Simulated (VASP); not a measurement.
# A VASP study of TePb (optB86b-vdW): structure first, properties next, part 4 of 5

How well does optB86b-vdW reproduce what experiment finds for TePb? The cell is relaxed first, and properties follow on it. Left out of this account: 1 further run (relaxation: it shows nothing beyond the runs told). The start is a cell from a database of measured crystal structures.

VASP 6.6.1; optB86b-vdW; plane waves and PAW (Te, Pb_d).

So far, gap on the k-mesh (eV): step 2 (relaxing cell and atoms (optB86b-vdW)) 1.04; step 6 (density of states (optB86b-vdW)) 0.887. The relaxed cell has a = 6.502 Å (conventional setting).

**8. Response to an electric field (optB86b-vdW)**

The response to a static field gives the electronic dielectric tensor and the Born charges. It needs tightly converged orbitals, hence the small EDIFF.

Input file INCAR:

```
SYSTEM = TePb
PREC = Accurate
ENCUT = 400
EDIFF = 1E-07
NELM = 100
ISMEAR = 0
SIGMA = 0.01
LREAL = .FALSE.
ALGO = Normal
GGA = MK
AGGAC = 0
LUSE_VDW = .TRUE.
PARAM1 = 0.1234
PARAM2 = 1
LASPH = .TRUE.
NBANDS = 16
LORBIT = 11
LWAVE = .FALSE.
LCHARG = .FALSE.
LCALCEPS = .TRUE.
LPEAD = .TRUE.
```

Input file POSCAR:

```
TePb
1.0
    0.0000000000      3.2511734240      3.2511734240
    3.2511734240      0.0000000000      3.2511734240
    3.2511734240      3.2511734240      0.0000000000
Te Pb
1 1
Direct
    0.5000000000      0.5000000000      0.5000000000
    0.0000000000      0.0000000000      0.0000000000
```

Input file KPOINTS:

```
Automatic mesh
0
Gamma
6 6 6
0 0 0
```

The projector-augmented-wave data sets are Te and Pb_d (PBE family, release 64).

Run with:

```sh
$ mpirun -np 2 vasp_std
```

The program printed:

```text
[... set-up lines as in an earlier step ...]
 entering main loop
       N       E                     dE             d eps       ncg     rms          rms(c)
DAV:   1     0.145379748486E+03    0.14538E+03   -0.80752E+03   512   0.972E+02
DAV:   2     0.614971797613E+01   -0.13923E+03   -0.13558E+03   576   0.281E+02
DAV:   3    -0.251030017382E+01   -0.86600E+01   -0.86461E+01   656   0.765E+01
DAV:   4    -0.270867555309E+01   -0.19838E+00   -0.19836E+00   704   0.144E+01
DAV:   5    -0.271293428801E+01   -0.42587E-02   -0.42587E-02   728   0.161E+00    0.319E+00
DAV:   6    -0.258049294538E+01    0.13244E+00   -0.32231E-01   712   0.393E+00    0.195E+00
DAV:   7    -0.257797557061E+01    0.25174E-02   -0.85492E-02   672   0.141E+00    0.901E-01
DAV:   8    -0.258014580073E+01   -0.21702E-02   -0.93109E-03   616   0.991E-01    0.123E-01
DAV:   9    -0.258007958045E+01    0.66220E-04   -0.11291E-03   800   0.338E-01    0.495E-02
DAV:  10    -0.258013254226E+01   -0.52962E-04   -0.15101E-04   584   0.892E-02    0.209E-02
DAV:  11    -0.258013952779E+01   -0.69855E-05   -0.18385E-05   680   0.298E-02    0.897E-03
DAV:  12    -0.258013961234E+01   -0.84554E-07   -0.99241E-07   584   0.111E-02
 -----------------------------------------------------------------------------
|                                                                             |
|           W    W    AA    RRRRR   N    N  II  N    N   GGGG   !!!           |
|           W    W   A  A   R    R  NN   N  II  NN   N  G    G  !!!           |
|           W    W  A    A  R    R  N N  N  II  N N  N  G       !!!           |
|           W WW W  AAAAAA  RRRRR   N  N N  II  N  N N  G  GGG   !            |
|           WW  WW  A    A  R   R   N   NN  II  N   NN  G    G                |
|           W    W  A    A  R    R  N    N  II  N    N   GGGG   !!!           |
|                                                                             |
|     One or more components of EFIELD_PEAD are too large for comfort. In     |
|     all probability, you are too near to the onset of Zener tunneling.      |
|                                                                             |
|          e |E dot A_1| =  0.00000 > 1/10, E_g/N_1 =  0.01286                |
|          e |E dot A_2| =  0.03251 > 1/10, E_g/N_2 =  0.01286                |
|          e |E dot A_3| =  0.03251 > 1/10, E_g/N_3 =  0.01286                |
|                                                                             |
|     Possible SOLUTIONS:                                                     |
|      ) Choose a smaller electric field.                                     |
|      ) Use a less dense grid of k-points.                                   |
|                                                                             |
 -----------------------------------------------------------------------------

       N       E                     dE             d eps       ncg     rms          rms(c)
SDA:   1    -0.258013955349E+01   -0.25801E+01   -0.21849E-08  1088   0.546E-08   0.000E+00
DMP:   2    -0.258013930216E+01    0.25134E-06   -0.17977E-06  1088   0.445E-06   0.118E-07
DMP:   3    -0.258013941367E+01   -0.11151E-06   -0.55274E-07  1088   0.185E-06  -0.122E-06
DMP:   4    -0.258013938004E+01    0.33631E-07   -0.68551E-08  1088   0.395E-07  -0.586E-07
 final diagonalization occupied
 p_tot=( -0.195E+02 -0.195E+02 -0.195E+02 )
       N       E                     dE             d eps       ncg     rms          rms(c)
 p_tot=( -0.195E+02 -0.195E+02 -0.195E+02 )
dp_tot=(  0.000E+00  0.000E+00  0.000E+00 )  diag[e(oo)]=(  1.00000    ---      ---   )
SDA:   1    -0.258013938457E+01    0.29097E-07   -0.15039E-03  1088   0.376E-03   0.000E+00
 p_tot=( -0.195E+02 -0.195E+02 -0.195E+02 )
dp_tot=(  0.150E-01  0.251E-03  0.251E-03 )  diag[e(oo)]=(  4.95914    ---      ---   )
DMP:   2    -0.258026874835E+01   -0.12936E-03   -0.14395E-03  1088   0.219E-03   0.271E-03
 p_tot=( -0.195E+02 -0.195E+02 -0.195E+02 )
dp_tot=(  0.337E-01  0.548E-03  0.548E-03 )  diag[e(oo)]=(  9.86624    ---      ---   )
DMP:   3    -0.258038895664E+01   -0.12021E-03   -0.10314E-03  1088   0.133E-03   0.241E-03
 p_tot=( -0.195E+02 -0.195E+02 -0.195E+02 )
dp_tot=(  0.499E-01  0.785E-03  0.785E-03 )  diag[e(oo)]=( 14.14856    ---      ---   )
DMP:   4    -0.258047671499E+01   -0.87758E-04   -0.71267E-04  1088   0.842E-04   0.181E-03
 p_tot=( -0.194E+02 -0.195E+02 -0.195E+02 )
dp_tot=(  0.624E-01  0.942E-03  0.942E-03 )  diag[e(oo)]=( 17.43406    ---      ---   )
DMP:   5    -0.258053796799E+01   -0.61253E-04   -0.47019E-04  1088   0.510E-04   0.128E-03
 p_tot=( -0.194E+02 -0.195E+02 -0.195E+02 )
dp_tot=(  0.717E-01  0.104E-02  0.104E-02 )  diag[e(oo)]=( 19.88848    ---      ---   )
DMP:   6    -0.258057815581E+01   -0.40188E-04   -0.28577E-04  1088   0.281E-04   0.834E-04
 p_tot=( -0.194E+02 -0.195E+02 -0.195E+02 )
dp_tot=(  0.788E-01  0.110E-02  0.110E-02 )  diag[e(oo)]=( 21.75016    ---      ---   )
DMP:   7    -0.258060230490E+01   -0.24149E-04   -0.16211E-04  1088   0.149E-04   0.493E-04
 p_tot=( -0.194E+02 -0.195E+02 -0.195E+02 )
dp_tot=(  0.843E-01  0.114E-02  0.114E-02 )  diag[e(oo)]=( 23.18437    ---      ---   )
DMP:   8    -0.258061595402E+01   -0.13649E-04   -0.90215E-05  1088   0.814E-05   0.278E-04
 p_tot=( -0.194E+02 -0.195E+02 -0.195E+02 )
dp_tot=(  0.885E-01  0.117E-02  0.117E-02 )  diag[e(oo)]=( 24.29040    ---      ---   )
DMP:   9    -0.258062356681E+01   -0.76128E-05   -0.50158E-05  1088   0.448E-05   0.155E-04
 p_tot=( -0.194E+02 -0.195E+02 -0.195E+02 )
dp_tot=(  0.916E-01  0.120E-02  0.120E-02 )  diag[e(oo)]=( 25.12933    ---      ---   )
DMP:  10    -0.258062781148E+01   -0.42447E-05   -0.28085E-05  1088   0.251E-05   0.869E-05
 p_tot=( -0.194E+02 -0.195E+02 -0.195E+02 )
dp_tot=(  0.940E-01  0.121E-02  0.121E-02 )  diag[e(oo)]=( 25.74393    ---      ---   )
DMP:  11    -0.258063020062E+01   -0.23891E-05   -0.16080E-05  1088   0.145E-05   0.494E-05
 p_tot=( -0.194E+02 -0.195E+02 -0.195E+02 )
dp_tot=(  0.956E-01  0.123E-02  0.123E-02 )  diag[e(oo)]=( 26.17338    ---      ---   )
DMP:  12    -0.258063158374E+01   -0.13831E-05   -0.95385E-06  1088   0.879E-06   0.290E-05
 p_tot=( -0.194E+02 -0.195E+02 -0.195E+02 )
dp_tot=(  0.967E-01  0.123E-02  0.123E-02 )  diag[e(oo)]=( 26.45982    ---      ---   )
DMP:  13    -0.258063241327E+01   -0.82954E-06   -0.59036E-06  1088   0.556E-06   0.177E-05
 p_tot=( -0.194E+02 -0.195E+02 -0.195E+02 )
dp_tot=(  0.974E-01  0.123E-02  0.123E-02 )  diag[e(oo)]=( 26.64515    ---      ---   )
DMP:  14    -0.258063293375E+01   -0.52048E-06   -0.38257E-06  1088   0.368E-06   0.113E-05
 p_tot=( -0.194E+02 -0.195E+02 -0.195E+02 )
[...]
DMP:  13    -0.258063241263E+01   -0.82995E-06   -0.59054E-06  1088   0.556E-06   0.177E-05
 p_tot=( -0.195E+02 -0.194E+02 -0.195E+02 )
dp_tot=(  0.123E-02  0.974E-01  0.124E-02 )  diag[e(oo)]=(    ---   26.64509    ---   )
DMP:  14    -0.258063293334E+01   -0.52071E-06   -0.38269E-06  1088   0.369E-06   0.113E-05
 p_tot=( -0.195E+02 -0.194E+02 -0.195E+02 )
dp_tot=(  0.124E-02  0.979E-01  0.124E-02 )  diag[e(oo)]=(    ---   26.76443    ---   )
DMP:  15    -0.258063327602E+01   -0.34268E-06   -0.26093E-06  1088   0.258E-06   0.759E-06
 p_tot=( -0.195E+02 -0.194E+02 -0.195E+02 )
dp_tot=(  0.124E-02  0.982E-01  0.124E-02 )  diag[e(oo)]=(    ---   26.84260    ---   )
DMP:  16    -0.258063351291E+01   -0.23689E-06   -0.18628E-06  1088   0.188E-06   0.535E-06
 p_tot=( -0.195E+02 -0.194E+02 -0.195E+02 )
dp_tot=(  0.124E-02  0.984E-01  0.124E-02 )  diag[e(oo)]=(    ---   26.89511    ---   )
DMP:  17    -0.258063368405E+01   -0.17113E-06   -0.13725E-06  1088   0.140E-06   0.392E-06
 p_tot=( -0.195E+02 -0.194E+02 -0.195E+02 )
dp_tot=(  0.124E-02  0.985E-01  0.124E-02 )  diag[e(oo)]=(    ---   26.93126    ---   )
DMP:  18    -0.258063381116E+01   -0.12711E-06   -0.10364E-06  1088   0.106E-06   0.294E-06
 p_tot=( -0.195E+02 -0.194E+02 -0.195E+02 )
dp_tot=(  0.124E-02  0.986E-01  0.124E-02 )  diag[e(oo)]=(    ---   26.95684    ---   )
DMP:  19    -0.258063390775E+01   -0.96594E-07   -0.79849E-07  1088   0.827E-07   0.225E-06
 final diagonalization full
 p_tot=( -0.195E+02 -0.194E+02 -0.195E+02 )
dp_tot=(  0.124E-02  0.987E-01  0.124E-02 )  diag[e(oo)]=(    ---   26.97559    ---   )
 -----------------------------------------------------------------------------
|                                                                             |
|           W    W    AA    RRRRR   N    N  II  N    N   GGGG   !!!           |
|           W    W   A  A   R    R  NN   N  II  NN   N  G    G  !!!           |
|           W    W  A    A  R    R  N N  N  II  N N  N  G       !!!           |
|           W WW W  AAAAAA  RRRRR   N  N N  II  N  N N  G  GGG   !            |
|           WW  WW  A    A  R   R   N   NN  II  N   NN  G    G                |
|           W    W  A    A  R    R  N    N  II  N    N   GGGG   !!!           |
|                                                                             |
|     One or more components of EFIELD_PEAD are too large for comfort. In     |
|     all probability, you are too near to the onset of Zener tunneling.      |
|                                                                             |
|          e |E dot A_1| =  0.03251 > 1/10, E_g/N_1 =  0.01286                |
|          e |E dot A_2| =  0.03251 > 1/10, E_g/N_2 =  0.01286                |
|          e |E dot A_3| =  0.00000 > 1/10, E_g/N_3 =  0.01286                |
|                                                                             |
|     Possible SOLUTIONS:                                                     |
|      ) Choose a smaller electric field.                                     |
|      ) Use a less dense grid of k-points.                                   |
|                                                                             |
 -----------------------------------------------------------------------------

       N       E                     dE             d eps       ncg     rms          rms(c)
SDA:   1    -0.258013941557E+01    0.49440E-03   -0.14593E-08  1088   0.365E-08   0.000E+00
DMP:   2    -0.258013942383E+01   -0.82562E-08   -0.92126E-09  1088   0.337E-08  -0.279E-08
 final diagonalization occupied
 p_tot=( -0.195E+02 -0.195E+02 -0.195E+02 )
       N       E                     dE             d eps       ncg     rms          rms(c)
 p_tot=( -0.195E+02 -0.195E+02 -0.195E+02 )
dp_tot=(  0.000E+00  0.000E+00  0.000E+00 )  diag[e(oo)]=(    ---      ---    1.00000 )
SDA:   1    -0.258013945048E+01   -0.34912E-07   -0.15040E-03  1088   0.376E-03   0.000E+00
 p_tot=( -0.195E+02 -0.195E+02 -0.195E+02 )
dp_tot=(  0.217E-03  0.217E-03  0.150E-01 )  diag[e(oo)]=(    ---      ---    4.95912 )
DMP:   2    -0.258026873862E+01   -0.12929E-03   -0.14395E-03  1088   0.219E-03   0.271E-03
 p_tot=( -0.195E+02 -0.195E+02 -0.195E+02 )
dp_tot=(  0.522E-03  0.522E-03  0.337E-01 )  diag[e(oo)]=(    ---      ---    9.86620 )
DMP:   3    -0.258038896064E+01   -0.12022E-03   -0.10314E-03  1088   0.133E-03   0.241E-03
 p_tot=( -0.195E+02 -0.195E+02 -0.195E+02 )
dp_tot=(  0.780E-03  0.780E-03  0.499E-01 )  diag[e(oo)]=(    ---      ---   14.14852 )
DMP:   4    -0.258047671039E+01   -0.87750E-04   -0.71268E-04  1088   0.842E-04   0.181E-03
 p_tot=( -0.195E+02 -0.195E+02 -0.194E+02 )
dp_tot=(  0.948E-03  0.948E-03  0.624E-01 )  diag[e(oo)]=(    ---      ---   17.43402 )
DMP:   5    -0.258053796454E+01   -0.61254E-04   -0.47020E-04  1088   0.510E-04   0.128E-03
 p_tot=( -0.195E+02 -0.195E+02 -0.194E+02 )
dp_tot=(  0.104E-02  0.104E-02  0.717E-01 )  diag[e(oo)]=(    ---      ---   19.88844 )
DMP:   6    -0.258057815758E+01   -0.40193E-04   -0.28578E-04  1088   0.281E-04   0.834E-04
 p_tot=( -0.195E+02 -0.195E+02 -0.194E+02 )
dp_tot=(  0.110E-02  0.110E-02  0.788E-01 )  diag[e(oo)]=(    ---      ---   21.75012 )
DMP:   7    -0.258060230241E+01   -0.24145E-04   -0.16211E-04  1088   0.149E-04   0.493E-04
 p_tot=( -0.195E+02 -0.195E+02 -0.194E+02 )
dp_tot=(  0.114E-02  0.114E-02  0.843E-01 )  diag[e(oo)]=(    ---      ---   23.18435 )
DMP:   8    -0.258061595433E+01   -0.13652E-04   -0.90217E-05  1088   0.814E-05   0.278E-04
 p_tot=( -0.195E+02 -0.195E+02 -0.194E+02 )
dp_tot=(  0.117E-02  0.117E-02  0.885E-01 )  diag[e(oo)]=(    ---      ---   24.29038 )
DMP:   9    -0.258062356654E+01   -0.76122E-05   -0.50159E-05  1088   0.448E-05   0.155E-04
 p_tot=( -0.195E+02 -0.195E+02 -0.194E+02 )
dp_tot=(  0.120E-02  0.120E-02  0.916E-01 )  diag[e(oo)]=(    ---      ---   25.12931 )
DMP:  10    -0.258062781059E+01   -0.42440E-05   -0.28086E-05  1088   0.251E-05   0.869E-05
 p_tot=( -0.195E+02 -0.195E+02 -0.194E+02 )
dp_tot=(  0.121E-02  0.121E-02  0.940E-01 )  diag[e(oo)]=(    ---      ---   25.74392 )
DMP:  11    -0.258063020109E+01   -0.23905E-05   -0.16080E-05  1088   0.145E-05   0.494E-05
 p_tot=( -0.195E+02 -0.195E+02 -0.194E+02 )
dp_tot=(  0.123E-02  0.123E-02  0.956E-01 )  diag[e(oo)]=(    ---      ---   26.17337 )
DMP:  12    -0.258063158336E+01   -0.13823E-05   -0.95387E-06  1088   0.879E-06   0.290E-05
 p_tot=( -0.195E+02 -0.195E+02 -0.194E+02 )
dp_tot=(  0.123E-02  0.123E-02  0.967E-01 )  diag[e(oo)]=(    ---      ---   26.45981 )
DMP:  13    -0.258063241327E+01   -0.82990E-06   -0.59037E-06  1088   0.556E-06   0.177E-05
 p_tot=( -0.195E+02 -0.195E+02 -0.194E+02 )
dp_tot=(  0.123E-02  0.123E-02  0.974E-01 )  diag[e(oo)]=(    ---      ---   26.64514 )
DMP:  14    -0.258063293385E+01   -0.52059E-06   -0.38257E-06  1088   0.368E-06   0.113E-05
 p_tot=( -0.195E+02 -0.195E+02 -0.194E+02 )
dp_tot=(  0.124E-02  0.124E-02  0.979E-01 )  diag[e(oo)]=(    ---      ---   26.76448 )
DMP:  15    -0.258063327638E+01   -0.34253E-06   -0.26084E-06  1088   0.258E-06   0.759E-06
 p_tot=( -0.195E+02 -0.195E+02 -0.194E+02 )
dp_tot=(  0.124E-02  0.124E-02  0.982E-01 )  diag[e(oo)]=(    ---      ---   26.84264 )
DMP:  16    -0.258063351324E+01   -0.23685E-06   -0.18621E-06  1088   0.188E-06   0.535E-06
 p_tot=( -0.195E+02 -0.195E+02 -0.194E+02 )
dp_tot=(  0.124E-02  0.124E-02  0.984E-01 )  diag[e(oo)]=(    ---      ---   26.89514 )
DMP:  17    -0.258063368431E+01   -0.17107E-06   -0.13719E-06  1088   0.140E-06   0.391E-06
 p_tot=( -0.195E+02 -0.195E+02 -0.194E+02 )
dp_tot=(  0.124E-02  0.124E-02  0.985E-01 )  diag[e(oo)]=(    ---      ---   26.93129 )
DMP:  18    -0.258063381136E+01   -0.12706E-06   -0.10360E-06  1088   0.106E-06   0.294E-06
 p_tot=( -0.195E+02 -0.195E+02 -0.194E+02 )
dp_tot=(  0.124E-02  0.124E-02  0.986E-01 )  diag[e(oo)]=(    ---      ---   26.95687 )
DMP:  19    -0.258063390795E+01   -0.96586E-07   -0.79816E-07  1088   0.827E-07   0.225E-06
 final diagonalization full
 p_tot=( -0.195E+02 -0.195E+02 -0.194E+02 )
dp_tot=(  0.124E-02  0.124E-02  0.987E-01 )  diag[e(oo)]=(    ---      ---   26.97562 )
   1 F= -.25806339E+01 E0= -.25806339E+01  d E =-.163995E-16
```

Wall time 29 min (2 MPI ranks of Intel Xeon Platinum 8488C (Sapphire Rapids), shared host); peak memory 0.75 GiB; 56 min of CPU time.

From OUTCAR (step 8):

```text
   k-points           NKPTS =     16   k-points in BZ     NKDIM =     16   number of bands    NBANDS=     16

   NELECT =      20.0000    total number of electrons

            Ionic dipole moment: p[ion]=(   -19.50704   -19.50704   -19.50704 ) |e| Angst

 Total electronic dipole moment: p[elc]=(     0.00124     0.00124     0.09866 ) |e| Angst

 MACROSCOPIC STATIC DIELECTRIC TENSOR (including local field effects)
 ------------------------------------------------------
          26.975608     0.000000     0.000000
           0.000000    26.975608     0.000000
           0.000000     0.000000    26.975608
 ------------------------------------------------------

 PIEZOELECTRIC TENSOR (including local field effects) (C/m^2)
          XX          YY          ZZ          XY          YZ          ZX
  --------------------------------------------------------------------------------
  x     0.00000     0.00000     0.00000     0.00000     0.00000     0.00000
  y     0.00000     0.00000     0.00000     0.00000     0.00000     0.00000
  z     0.00000     0.00000     0.00000     0.00000     0.00000     0.00000

 BORN EFFECTIVE CHARGES (including local field effects) (in |e|, cummulative output)
 ---------------------------------------------------------------------------------
 ion    1
    1    -5.71856    -0.00000    -0.00000
    2     0.00000    -5.71856    -0.00000
    3    -0.00000     0.00000    -5.71856
 ion    2
    1     5.71856     0.00000     0.00000
    2    -0.00000     5.71856     0.00000
    3     0.00000    -0.00000     5.71856

Total vdW correction in eV:      3.7712024

  Total        0.0134771      0.0134771      0.0134771      0.0000000     -0.0000000      0.0000000
  in kB        0.3141637      0.3141637      0.3141637      0.0000000     -0.0000000      0.0000000
  external PRESSURE =       0.3141637 kB  Pullay stress =       0.0000000 kB

Total vdW correction in eV:      3.7712024

[... 7 parts as in an earlier step ...]

[... 4 further parts left out ...]
```

Energies printed during the response cycles are not total energies of the cell. The dielectric response converges more slowly with the mesh than energies do, so tensor and charges may still move on a finer one. The log warns that the applied field is near the limit of Zener tunnelling for this mesh, so the response is less certain.

This step gave:

| Item | Value |
| --- | --- |
| irreducible k-points | 16 |

Electronic dielectric tensor with local fields:

```
26.98  0.00  0.00
 0.00 26.98  0.00
 0.00  0.00 26.98
```

Born effective charge (e), principal values of the symmetric part by kind of site:

| atom | atoms with these values | low | middle | high | mean |
| --- | --- | --- | --- | --- | --- |
| Te1 | 1 | -5.72 | -5.72 | -5.72 | -5.72 |
| Pb2 | 1 | 5.72 | 5.72 | 5.72 | 5.72 |

In full for Pb2:

```
5.72 0.00 0.00
0.00 5.72 0.00
0.00 0.00 5.72
```

The Born charges sum to zero; the printed set may have that rule imposed, so this is no test.

**Rerun: the field's strength, and how tightly its response was converged**

The log of the dielectric run in step 8 has this warning:

```text
 -----------------------------------------------------------------------------
|                                                                             |
|           W    W    AA    RRRRR   N    N  II  N    N   GGGG   !!!           |
|           W    W   A  A   R    R  NN   N  II  NN   N  G    G  !!!           |
|           W    W  A    A  R    R  N N  N  II  N N  N  G       !!!           |
|           W WW W  AAAAAA  RRRRR   N  N N  II  N  N N  G  GGG   !            |
|           WW  WW  A    A  R   R   N   NN  II  N   NN  G    G                |
|           W    W  A    A  R    R  N    N  II  N    N   GGGG   !!!           |
|                                                                             |
|     One or more components of EFIELD_PEAD are too large for comfort. In     |
|     all probability, you are too near to the onset of Zener tunneling.      |
|                                                                             |
|          e |E dot A_1| =  0.00000 > 1/10, E_g/N_1 =  0.01286                |
|          e |E dot A_2| =  0.03251 > 1/10, E_g/N_2 =  0.01286                |
|          e |E dot A_3| =  0.03251 > 1/10, E_g/N_3 =  0.01286                |
|                                                                             |
|     Possible SOLUTIONS:                                                     |
|      ) Choose a smaller electric field.                                     |
|      ) Use a less dense grid of k-points.                                   |
|                                                                             |
 -----------------------------------------------------------------------------
```

A finite field only has a stable state while its potential drop over the cells that the k mesh samples stays well below the gap. This field is past VASP's margin for that.

The rerun applies a weaker field. A weak field changes the energy so little that EDIFF has to be far tighter too. Changes to INCAR:

```diff
-EDIFF = 1E-07
+EDIFF = 1E-11
-NELM = 100
+NELM = 500
+EFIELD_PEAD = 0.001 0.001 0.001
```

Before and after:

| run | field (eV/Å) | ε∞ xx | Born charge xx of the first Te (e) | Born charge xx of the first Pb (e) | wall time |
| --- | --- | --- | --- | --- | --- |
| first run | 0.01 | 26.976 | -5.719 | 5.719 | 29 min |
| tighter thresholds | 0.01 | 27.085 | -5.686 | 5.686 | 48 min |
| test | 0.002 | 27.030 | -5.689 | 5.689 | 32 min |
| rerun | 0.001 | 27.024 | -5.690 | 5.690 | 27 min |

The last step of the series changes these results by at most 0.006 in ε∞ and 0.002 e, which is about how well the rerun is converged in this setting. The warning on the field is gone from the rerun's log. The first run was on 2 MPI ranks of Intel Xeon Platinum 8488C (Sapphire Rapids), shared host. The new runs used another build of VASP 6.6.1, on 8 MPI ranks of AMD EPYC (Zen 3) in a virtual machine, shared host.

The Born charge xx of the first Te goes from -5.719 to -5.690 e (-0.5 %) and the Born charge xx of the first Pb goes from 5.719 to 5.690 e (-0.5 %). The second row already has most of that change, so it comes mainly from how the first run was converged. The other numbers above are still those of the first settings.

(Continued in part 5 of 5.)

[Lines on the potential files, build, host, timing and source positions are cut from VASP's logs without a mark.]

[Logs are printed without paths, hosts, clocks, repeated set-up lines and the standing remarks that a program may print on its own settings, such as how far it seeks lower states.]

[Hosts, paths, dates, database ids (printed as entryN), source tags and the programs' standing remarks are cut or masked in the printed files.]

[In band tables of VASP the shares of atoms and orbitals are scaled to a sum of 1 inside the atoms' spheres.]
